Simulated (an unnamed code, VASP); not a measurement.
# SnSe2: VASP beside the unnamed code, part 2 of 3

Aim: how closely do two programs agree when they are given the same cell, functional and k mesh? The cell is taken from a series of runs on this material, whose earlier steps may have relaxed, scaled, displaced or heated it; both programs get it as it stands.

VASP 6.6.1 and the unnamed code.

So far: The structure; the unnamed code: zone-centre phonons, PBE, pair 1.

## (3) VASP: zone-centre phonons, PBE, pair 1

Level of this step: PBE; plane waves and PAW (Sn_d, Se) (VASP).

The same cell, functional, mesh and smearing now go to VASP, with its own data sets.

Lines of VASP's logs that name or quote its potential files are left out.

File INCAR:

```
SYSTEM = SnSe2
PREC = Accurate
ENCUT = 500
EDIFF = 1E-08
NELM = 120
ISMEAR = 0
SIGMA = 0.1
LREAL = .FALSE.
ALGO = Normal
GGA = PE
NBANDS = 19
LORBIT = 11
LWAVE = .FALSE.
LCHARG = .FALSE.
ISIF = 2
LDIPOL = .TRUE.
IDIPOL = 3
DIPOL = 0.5 0.5 0.328
LVHAR = .TRUE.
IBRION = 8
LASPH = .TRUE.
GGA_COMPAT = .FALSE.
NELMDL = -8
KPAR = 2
```

File POSCAR:

```
SnSe2
1.0
    3.7941948910      0.0000000000      0.0000000000
   -1.8970974455      3.2858691626      0.0000000000
    0.0000000000      0.0000000000     30.4600000000
Sn Se
1 2
Direct
    0.3333333333      0.6666666667      0.3282994091
    0.6666666666      0.3333333334      0.3849452768
    0.6666666666      0.3333333334      0.2716535415
```

File KPOINTS:

```
Automatic mesh
0
Gamma
12 12 1
0 0 0
```

The projector-augmented-wave data sets are Sn_d and Se (PBE family, release 64).

Started as:

```bash
$ mpirun -np 2 vasp_std
```

Numbers of over 12 decimals in the logs are rounded to 6 here.

What it wrote:

```text
[banner, memory and clock lines left out]
running    2 mpi-ranks, on    1 nodes
 distrk:  each k-point on    1 cores,    2 groups
 distr:  one band on    1 cores,    1 groups

 POSCAR found type information on POSCAR SnSe
 POSCAR found :  2 types and       3 ions
 LDA part: xc-table for (Slater+PW92), standard interpolation
 POSCAR, INCAR and KPOINTS ok, starting setup
 FFT: planning ... GRIDC
 FFT: planning ... GRID_SOFT
 FFT: planning ... GRID
 WAVECAR not read
 entering main loop
       N       E                     dE             d eps       ncg     rms          rms(c)
DAV:   1     0.172380178549E+03    0.17238E+03   -0.10128E+04   874   0.985E+02
DAV:   2     0.936313244578E+01   -0.16302E+03   -0.15990E+03   989   0.215E+02
DAV:   3    -0.108829617423E+02   -0.20246E+02   -0.20119E+02   912   0.854E+01
DAV:   4    -0.114354348867E+02   -0.55247E+00   -0.55143E+00   968   0.175E+01
DAV:   5    -0.114477563249E+02   -0.12321E-01   -0.12320E-01  1052   0.273E+00
DAV:   6    -0.114479281640E+02   -0.17184E-03   -0.17184E-03   975   0.265E-01
DAV:   7    -0.114479319988E+02   -0.38347E-05   -0.38343E-05  1069   0.405E-02
DAV:   8    -0.114479320675E+02   -0.68754E-07   -0.68421E-07  1039   0.477E-03    0.455E+00
DAV:   9    -0.111004769976E+02    0.34746E+00   -0.83077E-01  1025   0.848E+00    0.293E+00
DAV:  10    -0.110791309218E+02    0.21346E-01   -0.23682E-01   827   0.282E+00    0.620E-01
DAV:  11    -0.110766831560E+02    0.24478E-02   -0.23638E-02   880   0.139E+00    0.304E-01
DAV:  12    -0.110770564060E+02   -0.37325E-03   -0.23758E-03   769   0.332E-01    0.764E-02
DAV:  13    -0.110770916010E+02   -0.35195E-04   -0.15937E-04  1034   0.985E-02    0.384E-02
DAV:  14    -0.110771492898E+02   -0.57689E-04   -0.72764E-05   740   0.480E-02    0.106E-02
[...]
DAV:  21    -0.110772125697E+02   -0.82796E-06   -0.90774E-09   812   0.706E-04    0.379E-04
DAV:  22    -0.110772136727E+02   -0.11030E-05   -0.11417E-08   736   0.620E-04    0.349E-04
DAV:  23    -0.110772144268E+02   -0.75407E-06   -0.10377E-08   747   0.464E-04    0.243E-04
DAV:  24    -0.110772146437E+02   -0.21695E-06   -0.12979E-09   769   0.174E-04    0.135E-04
DAV:  25    -0.110772148306E+02   -0.18692E-06    0.57707E-10   675   0.113E-04    0.414E-05
DAV:  26    -0.110772149130E+02   -0.82397E-07    0.12635E-09   737   0.747E-05    0.382E-05
DAV:  27    -0.110772149558E+02   -0.42748E-07    0.14241E-09   659   0.542E-05    0.407E-05
DAV:  28    -0.110772149635E+02   -0.77489E-08    0.17845E-09   656   0.286E-05
   1 F= -.11077215E+02 E0= -.11075485E+02  d E =-.346013E-02
 Linear response reoptimize wavefunctions to high precision
DAV:   1    -0.110772149660E+02   -0.25075E-08    0.18179E-09   705   0.190E-05
DAV:   2    -0.110772149661E+02   -0.87311E-10    0.18261E-09   504   0.833E-06
DAV:   3    -0.110772149660E+02    0.12915E-09    0.18174E-09   460   0.486E-06
 Linear response DOF=           4
 Linear response progress:
  Degree of freedom:   1/  4
       N       E                     dE             d eps       ncg     rms          rms(c)
RMM:   1    -0.207972310620E+00   -0.20797E+00    0.76381E-01  3309   0.135E+01
RMM:   2    -0.213111058022E+00   -0.51387E-02   -0.14800E-02  4963   0.932E-01    0.703E-02
RMM:   3    -0.212983226707E+00    0.12783E-03   -0.13932E-03  5292   0.249E-01    0.365E-02
RMM:   4    -0.212708997431E+00    0.27423E-03   -0.12600E-04  5524   0.850E-02    0.192E-02
RMM:   5    -0.212553518978E+00    0.15548E-03   -0.23382E-05  5315   0.346E-02    0.447E-03
RMM:   6    -0.212543567162E+00    0.99518E-05   -0.32243E-06  5903   0.138E-02    0.219E-03
RMM:   7    -0.212551809162E+00   -0.82420E-05   -0.20045E-07  5871   0.568E-03    0.300E-04
RMM:   8    -0.212551455373E+00    0.35379E-06    0.11529E-07  6140   0.236E-03    0.172E-04
RMM:   9    -0.212552746780E+00   -0.12914E-05    0.28031E-07  5902   0.106E-03    0.199E-05
RMM:  10    -0.212552883221E+00   -0.13644E-06    0.11885E-07  6271   0.463E-04    0.118E-05
RMM:  11    -0.212552919284E+00   -0.36063E-07    0.89124E-08  6188   0.214E-04    0.940E-06
RMM:  12    -0.212552931941E+00   -0.12657E-07    0.44422E-08  6166   0.104E-04    0.214E-06
RMM:  13    -0.212552926587E+00    0.53534E-08    0.33066E-08  6212   0.513E-05    0.975E-07
 first order change of Fermi-energy  -0.14228E-04
 force on displaced ion       1 direction 1 :  -4.256  -0.000   0.000
 Linear response progress:
  Degree of freedom:   2/  4
       N       E                     dE             d eps       ncg     rms          rms(c)
RMM:   1    -0.263810607100E+00   -0.26381E+00    0.12406E+00   982   0.138E+01
RMM:   2    -0.267998072971E+00   -0.41875E-02   -0.35602E-02  1399   0.130E+00    0.528E-01
RMM:   3    -0.244703005454E+00    0.23295E-01   -0.61108E-02  1475   0.807E-01    0.459E-01
RMM:   4    -0.231664682838E+00    0.13038E-01   -0.70463E-03  1425   0.345E-01    0.117E-01
RMM:   5    -0.230242144977E+00    0.14225E-02   -0.28459E-03  1404   0.218E-01    0.529E-02
RMM:   6    -0.230278443131E+00   -0.36298E-04   -0.21420E-04  1512   0.616E-02    0.378E-02
RMM:   7    -0.230117085649E+00    0.16136E-03   -0.11598E-04  1381   0.472E-02    0.928E-03
RMM:   8    -0.230123244897E+00   -0.61592E-05   -0.21263E-05  1501   0.160E-02    0.402E-03
RMM:   9    -0.230170851699E+00   -0.47607E-04   -0.10168E-05  1331   0.978E-03    0.172E-03
RMM:  10    -0.230187968409E+00   -0.17117E-04   -0.52212E-06  1432   0.464E-03    0.123E-03
RMM:  11    -0.230206752080E+00   -0.18784E-04   -0.39773E-06  1388   0.388E-03    0.520E-04
RMM:  12    -0.230208812722E+00   -0.20606E-05   -0.20977E-06  1477   0.167E-03    0.381E-04
RMM:  13    -0.230211783799E+00   -0.29711E-05   -0.14340E-06  1442   0.158E-03    0.155E-04
RMM:  14    -0.230210992735E+00    0.79106E-06   -0.10284E-06  1520   0.619E-04    0.111E-04
RMM:  15    -0.230209484014E+00    0.15087E-05   -0.21301E-07  1449   0.569E-04    0.910E-05
RMM:  16    -0.230207722791E+00    0.17612E-05   -0.21460E-07  1502   0.219E-04    0.343E-05
RMM:  17    -0.230207137387E+00    0.58540E-06    0.14168E-08  1491   0.118E-04    0.225E-05
RMM:  18    -0.230206766004E+00    0.37138E-06   -0.59833E-08  1409   0.643E-05    0.539E-06
RMM:  19    -0.230206741325E+00    0.24679E-07   -0.66701E-09  1547   0.197E-05    0.334E-06
RMM:  20    -0.230206710487E+00    0.30839E-07   -0.67157E-09  1320   0.219E-05    0.108E-06
RMM:  21    -0.230206715467E+00   -0.49808E-08   -0.44330E-09  1441   0.660E-06    0.129E-06
 first order change of Fermi-energy   0.38844E+00
 force on displaced ion       1 direction 3 :   0.000  -0.000  -7.706
 Linear response progress:
  Degree of freedom:   3/  4
       N       E                     dE             d eps       ncg     rms          rms(c)
RMM:   1    -0.782094704838E-01   -0.78209E-01    0.59301E-02  6455   0.134E+00
RMM:   2    -0.781230751307E-01    0.86395E-04   -0.24016E-03  4747   0.272E-01    0.949E-02
RMM:   3    -0.783692105574E-01   -0.24614E-03   -0.19435E-04  5330   0.818E-02    0.496E-02
RMM:   4    -0.787422113005E-01   -0.37300E-03   -0.73974E-05  5394   0.491E-02    0.760E-03
RMM:   5    -0.787670735868E-01   -0.24862E-04   -0.60195E-06  5713   0.159E-02    0.320E-03
RMM:   6    -0.787650149447E-01    0.20586E-05   -0.51420E-07  5815   0.377E-03    0.145E-03
RMM:   7    -0.787713604470E-01   -0.63455E-05   -0.17593E-07  5655   0.139E-03    0.363E-04
RMM:   8    -0.787736915880E-01   -0.23311E-05   -0.31632E-08  5970   0.501E-04    0.957E-05
RMM:   9    -0.787735685384E-01    0.12305E-06    0.30821E-07  5995   0.177E-04    0.250E-05
RMM:  10    -0.787735303878E-01    0.38151E-07    0.15829E-08  6196   0.597E-05    0.118E-05
RMM:  11    -0.787736059453E-01   -0.75557E-07   -0.22987E-08  6034   0.226E-05    0.458E-06
RMM:  12    -0.787736351501E-01   -0.29205E-07    0.73648E-10  5823   0.106E-05    0.175E-06
RMM:  13    -0.787736355128E-01   -0.36268E-09    0.62891E-09  5256   0.305E-06    0.694E-07
 first order change of Fermi-energy  -0.20997E-04
 force on displaced ion       2 direction 1 :   0.006   0.000  -0.001
 Linear response progress:
  Degree of freedom:   4/  4
       N       E                     dE             d eps       ncg     rms          rms(c)
RMM:   1    -0.132145096330E+00   -0.13215E+00    0.12443E-02  1715   0.171E+00
RMM:   2    -0.110695138599E+00    0.21450E-01   -0.12146E-02  1442   0.555E-01    0.195E-01
RMM:   3    -0.108697964603E+00    0.19972E-02   -0.70167E-03  1350   0.291E-01    0.154E-01
RMM:   4    -0.107375344388E+00    0.13226E-02   -0.80610E-04  1295   0.122E-01    0.432E-02
RMM:   5    -0.107413561037E+00   -0.38217E-04   -0.14491E-04  1404   0.537E-02    0.180E-02
RMM:   6    -0.107534904764E+00   -0.12134E-03   -0.19585E-05  1455   0.206E-02    0.833E-03
RMM:   7    -0.107640029814E+00   -0.10513E-03   -0.49793E-06  1348   0.911E-03    0.225E-03
RMM:   8    -0.107688272729E+00   -0.48243E-04   -0.14924E-06  1378   0.428E-03    0.106E-03
RMM:   9    -0.107726659827E+00   -0.38387E-04   -0.14542E-06  1381   0.291E-03    0.586E-04
RMM:  10    -0.107751050989E+00   -0.24391E-04   -0.11511E-06  1330   0.233E-03    0.356E-04
RMM:  11    -0.107754792214E+00   -0.37412E-05   -0.28390E-08  1509   0.882E-04    0.185E-04
RMM:  12    -0.107757712787E+00   -0.29206E-05    0.15274E-07  1346   0.108E-03    0.953E-05
RMM:  13    -0.107756562973E+00    0.11498E-05   -0.85749E-07  1485   0.342E-04    0.624E-05
RMM:  14    -0.107755361660E+00    0.12013E-05   -0.52436E-07  1459   0.378E-04    0.270E-05
RMM:  15    -0.107754648592E+00    0.71307E-06    0.55882E-07  1438   0.126E-04    0.181E-05
RMM:  16    -0.107753782296E+00    0.86630E-06   -0.46504E-10  1401   0.907E-05    0.988E-06
RMM:  17    -0.107753456679E+00    0.32562E-06    0.72163E-08  1423   0.469E-05    0.410E-06
RMM:  18    -0.107753329405E+00    0.12727E-06    0.43130E-08  1445   0.252E-05    0.254E-06
RMM:  19    -0.107753352381E+00   -0.22976E-07    0.25256E-08  1401   0.144E-05    0.169E-06
RMM:  20    -0.107753405541E+00   -0.53160E-07   -0.14042E-08  1478   0.764E-06    0.992E-07
RMM:  21    -0.107753479067E+00   -0.73527E-07    0.36339E-09  1401   0.566E-06    0.674E-07
RMM:  22    -0.107753533086E+00   -0.54019E-07    0.13140E-09  1268   0.328E-06    0.344E-07
RMM:  23    -0.107753567598E+00   -0.34511E-07    0.89331E-10  1150   0.244E-06    0.185E-07
RMM:  24    -0.107753570963E+00   -0.33655E-08    0.31206E-10   656   0.978E-07    0.878E-08
 first order change of Fermi-energy   0.42910E+00
 force on displaced ion       2 direction 3 :   0.000  -0.000 -10.280
 Linear response finished
```

Hardware: 2 MPI ranks of Intel Xeon 6975P-C (Granite Rapids), shared host.

Parts of OUTCAR (step 3):

```text
ion  position               nearest neighbor table
   1  0.333  0.667  0.328-   3 2.79   3 2.79   3 2.79   2 2.79   2 2.79   2 2.79
   2  0.667  0.333  0.385-   1 2.79   1 2.79   1 2.79
   3  0.667  0.333  0.272-   1 2.79   1 2.79   1 2.79

  LATTYP: Found a hexagonal cell.
 ALAT       =     3.7941948910
 C/A-ratio  =     8.0280536122

 Subroutine GETGRP returns: Found 12 space group operations
 (whereof  6 operations were pure point group operations)

The static configuration has the point symmetry C_3v.
 The point group associated with its full space group is D_3h.

 Found     19 irreducible k-points:

   k-points           NKPTS =     19   k-points in BZ     NKDIM =     19   number of bands    NBANDS=     19

   dimension x,y,z NGX =    28 NGY =   28 NGZ =  224
   dimension x,y,z NGXF=    56 NGYF=   56 NGZF=  448

   ENCUT  =  500.0 eV  36.75 Ry    6.06 a.u.   6.92  6.92 55.54*2*pi/ulx,y,z

   NELECT =      26.0000    total number of electrons

 k-points in reciprocal lattice and weights: Automatic mesh
   0.00000000  0.00000000  0.00000000       0.007
   0.08333333  0.00000000  0.00000000       0.042
   0.16666667  0.00000000  0.00000000       0.042
   0.25000000  0.00000000  0.00000000       0.042
   0.33333333  0.00000000  0.00000000       0.042
   0.41666667  0.00000000  0.00000000       0.042
   0.50000000  0.00000000  0.00000000       0.021
   0.08333333  0.08333333  0.00000000       0.042
   0.16666667  0.08333333  0.00000000       0.083
[...]
0.33333333  0.25000000  0.00000000       0.083
   0.33333333  0.33333333  0.00000000       0.014

 dipolmoment           0.000000      0.000000      0.000000 electrons x Angstroem

 average (electrostatic) potential at core
       1-110.9285       2 -61.4007       3 -61.4007

  Total        0.0219293      0.0219293      0.0404551      0.0000000      0.0000000     -0.0000000
  in kB        0.0925201      0.0925201      0.1706804      0.0000000      0.0000000     -0.0000000
  external PRESSURE =       0.1185736 kB  Pullay stress =       0.0000000 kB

  energy-cutoff  :      500.00
  volume of cell :      379.75
      direct lattice vectors                 reciprocal lattice vectors
     3.794194891  0.000000000  0.000000000     0.263560526  0.152166740  0.000000000
    -1.897097446  3.285869163  0.000000000     0.000000000  0.304333481  0.000000000
     0.000000000  0.000000000 30.460000000     0.000000000  0.000000000  0.032829941

 POSITION                                       TOTAL-FORCE (eV/Angst)
 -----------------------------------------------------------------------------------
     -0.00000      2.19058     10.00000         0.000000     -0.000000     -0.000000
      1.89710      1.09529     11.72543        -0.000000      0.000000      0.015463
      1.89710      1.09529      8.27457        -0.000000      0.000000     -0.015463
 -----------------------------------------------------------------------------------
    total drift:                                0.000001     -0.000000      0.000090

 Eigenvectors and eigenvalues of the dynamical matrix
 ----------------------------------------------------

   1 f  =    6.748877 THz    42.404443 2PiTHz  225.118295 cm-1    27.911099 meV
             X         Y         Z           dx          dy          dz
     -0.000000  2.190579 10.000000    -0.000000    0.000000   -0.611322
      1.897097  1.095290 11.725433     0.000000   -0.000000    0.559592
      1.897097  1.095290  8.274567     0.000000   -0.000000    0.559592

   2 f  =    5.983573 THz    37.595899 2PiTHz  199.590515 cm-1    24.746059 meV
             X         Y         Z           dx          dy          dz
     -0.000000  2.190579 10.000000    -0.000000    0.000000   -0.000000
      1.897097  1.095290 11.725433     0.000000   -0.000000    0.707107
      1.897097  1.095290  8.274567     0.000000   -0.000000   -0.707107

   3 f  =    3.914357 THz    24.594630 2PiTHz  130.568892 cm-1    16.188472 meV
             X         Y         Z           dx          dy          dz
     -0.000000  2.190579 10.000000     0.000001   -0.756221    0.000000
      1.897097  1.095290 11.725433    -0.000001    0.462671    0.000000
      1.897097  1.095290  8.274567    -0.000001    0.462671   -0.000000

   4 f  =    3.914357 THz    24.594630 2PiTHz  130.568892 cm-1    16.188472 meV
             X         Y         Z           dx          dy          dz
     -0.000000  2.190579 10.000000    -0.756221   -0.000001    0.000000
      1.897097  1.095290 11.725433     0.462671    0.000001   -0.000000
      1.897097  1.095290  8.274567     0.462671    0.000001    0.000000

   5 f/i=    0.003955 THz     0.024848 2PiTHz    0.131912 cm-1     0.016355 meV
             X         Y         Z           dx          dy          dz
     -0.000000  2.190579 10.000000    -0.647936    0.091152   -0.000000
      1.897097  1.095290 11.725433    -0.529515    0.074493   -0.000000
      1.897097  1.095290  8.274567    -0.529515    0.074493   -0.000000

   6 f/i=    0.003955 THz     0.024848 2PiTHz    0.131912 cm-1     0.016355 meV
             X         Y         Z           dx          dy          dz
     -0.000000  2.190579 10.000000    -0.091152   -0.647936   -0.000000
      1.897097  1.095290 11.725433    -0.074493   -0.529515   -0.000000
      1.897097  1.095290  8.274567    -0.074493   -0.529515   -0.000000

   7 f/i=    1.359485 THz     8.541897 2PiTHz   45.347544 cm-1     5.622376 meV
             X         Y         Z           dx          dy          dz
     -0.000000  2.190579 10.000000     0.000000    0.000000   -0.791382
      1.897097  1.095290 11.725433     0.000000    0.000000   -0.432270
      1.897097  1.095290  8.274567     0.000000    0.000000   -0.432270

   8 f/i=    2.568484 THz    16.138261 2PiTHz   85.675402 cm-1    10.622391 meV
             X         Y         Z           dx          dy          dz
     -0.000000  2.190579 10.000000    -0.000000   -0.000000   -0.000000
      1.897097  1.095290 11.725433    -0.707107    0.000003   -0.000000
      1.897097  1.095290  8.274567     0.707107   -0.000003   -0.000000

   9 f/i=    2.568484 THz    16.138261 2PiTHz   85.675402 cm-1    10.622391 meV
             X         Y         Z           dx          dy          dz
     -0.000000  2.190579 10.000000     0.000000    0.000000   -0.000000
      1.897097  1.095290 11.725433    -0.000003   -0.707107    0.000000
      1.897097  1.095290  8.274567     0.000003    0.707107   -0.000000

 ELASTIC MODULI CONTR FROM IONIC RELAXATION (kBar)
 Direction    XX          YY          ZZ          XY          YZ          ZX
 --------------------------------------------------------------------------------
 XX         -31.1636    -28.1774   -110.7015     -0.0000      0.0000     -0.0000
 YY         -28.1774    -31.1636   -110.7015     -0.0000     -0.0000     -0.0000
 ZZ        -110.7015   -110.7015   -413.0302     -0.0000     -0.0000     -0.0000
 XY          -0.0000     -0.0000     -0.0000     -1.4931     -0.0000     -0.0000
 YZ           0.0000     -0.0000     -0.0000     -0.0000     -0.0000     -0.0000
 ZX          -0.0000     -0.0000     -0.0000      0.0000     -0.0000      0.0000
 --------------------------------------------------------------------------------

 vacuum level on the upper side and lower side of the slab         2.086         2.086
```

The gap is read on the k-mesh alone, so it is an upper bound where the band edges lie off the mesh. Energies printed during the response cycles are not total energies of the cell. The gap is under twice the smearing width, so the edge states are partly filled and the run can't tell a small gap from a semimetal.

## (4) Side by side

Known differences besides the potentials themselves: the unnamed code cuts the interaction across the vacuum, VASP repeats the sheet with a dipole correction (LDIPOL); the data sets hold 46 valence electrons in the unnamed code (on its PAW soft_1 files) and 26 in VASP; the cutoff is 420 eV in the unnamed code and 500 eV in VASP. Total energies have different zeros and are not compared.

Both answers:

| quantity | unnamed code | VASP | difference |
| --- | --- | --- | --- |
| frequency 3 of the sorted lists (cm⁻¹) | 0.0 | -45.3 | +45.3 |

That frequency is where the two lists differ most. Here are all the zone-centre modes by rising frequency (cm⁻¹; imaginary ones negative). Three are rigid translations and should lie at zero:

| program | modes |
| --- | --- |
| unnamed code | -85.3, -85.3, 0.0, 0.0, 0.0, 130.2, 130.2, 199.1, 229.7 |
| VASP | -85.7, -85.7, -45.3, -0.1, -0.1, 130.6, 130.6, 199.6, 225.1 |

Not compared: the zone-centre modes one by one (VASP has an acoustic mode far from zero). Where the cell holds vacuum, a pressure given here is an average over it and none of the material.

## Rerun: the dipole correction in a response run

The input of VASP's phonon run in step 3 combines linear response (IBRION = 8) with the dipole correction (LDIPOL). VASP doesn't warn of that, but in this version the combination can spoil the modes that move atoms along the normal. The modes show it: a free slab can be moved in any direction at no cost, so three of them must be zero, yet only two lie within 10 cm⁻¹ of zero.

The rerun leaves the dipole correction out. Changes to INCAR:

```diff
-LDIPOL = .TRUE.
-IDIPOL = 3
-DIPOL = 0.5 0.5 0.328
-LVHAR = .TRUE.
-KPAR = 2
+KPAR = 4
```

KPAR shares the k points among the ranks. Before and after:

| run | LDIPOL |
| --- | --- |
| first run | on |
| rerun | off |
| finite displacements | on |

The modes in cm⁻¹, with imaginary ones negative and each column sorted, so that a row need not be the same vibration throughout:

| no. | first run | rerun | finite displacements | unnamed code, unchanged |
| --- | --- | --- | --- | --- |
| 1 | -85.7 | -85.7 | -85.7 | -85.3 |
| 2 | -85.7 | -85.7 | -85.7 | -85.3 |
| 3 | -45.3 | -0.1 | -0.1 | 0.0 |
| 4 | -0.1 | -0.1 | -0.1 | 0.0 |
| 5 | -0.1 | 0.0 | 0.0 | 0.0 |
| 6 | 130.6 | 130.6 | 130.6 | 130.2 |
| 7 | 130.6 | 130.6 | 130.6 | 130.2 |
| 8 | 199.6 | 199.4 | 199.5 | 199.1 |
| 9 | 225.1 | 230.1 | 230.4 | 229.7 |

Finite displacements (IBRION = 6) are an independent check, and do work with the dipole correction. Row by row, the rerun and that check differ by at most 0.3 cm⁻¹. The first run was on 2 MPI ranks of Intel Xeon 6975P-C (Granite Rapids), shared host. The new runs used another build of VASP 6.6.1, on 4 MPI ranks of AMD EPYC (Zen 3) in a virtual machine, shared host.

Row by row, the first run and the rerun differ most at no. 3 (-45.3 against -0.1 cm⁻¹) and no. 9 (225.1 against 230.1 cm⁻¹). Row by row, the rerun and the unnamed code differ by at most 0.5 cm⁻¹. The new values replace the first ones. The other numbers above are still those of the first settings.

(Part 2 of 3 ends here.)

[Lines on the potential files, build, host, timing and source positions are cut from VASP's logs without a mark.]

[Logs are printed without paths, hosts, clocks, repeated set-up lines and the standing remarks that a program may print on its own settings, such as how far it seeks lower states.]

[Hosts, paths, dates, database ids (printed as entryN), source tags and the programs' standing remarks are cut or masked in the printed files.]

[VASP runs that did not converge can be left out without a line of their own.]
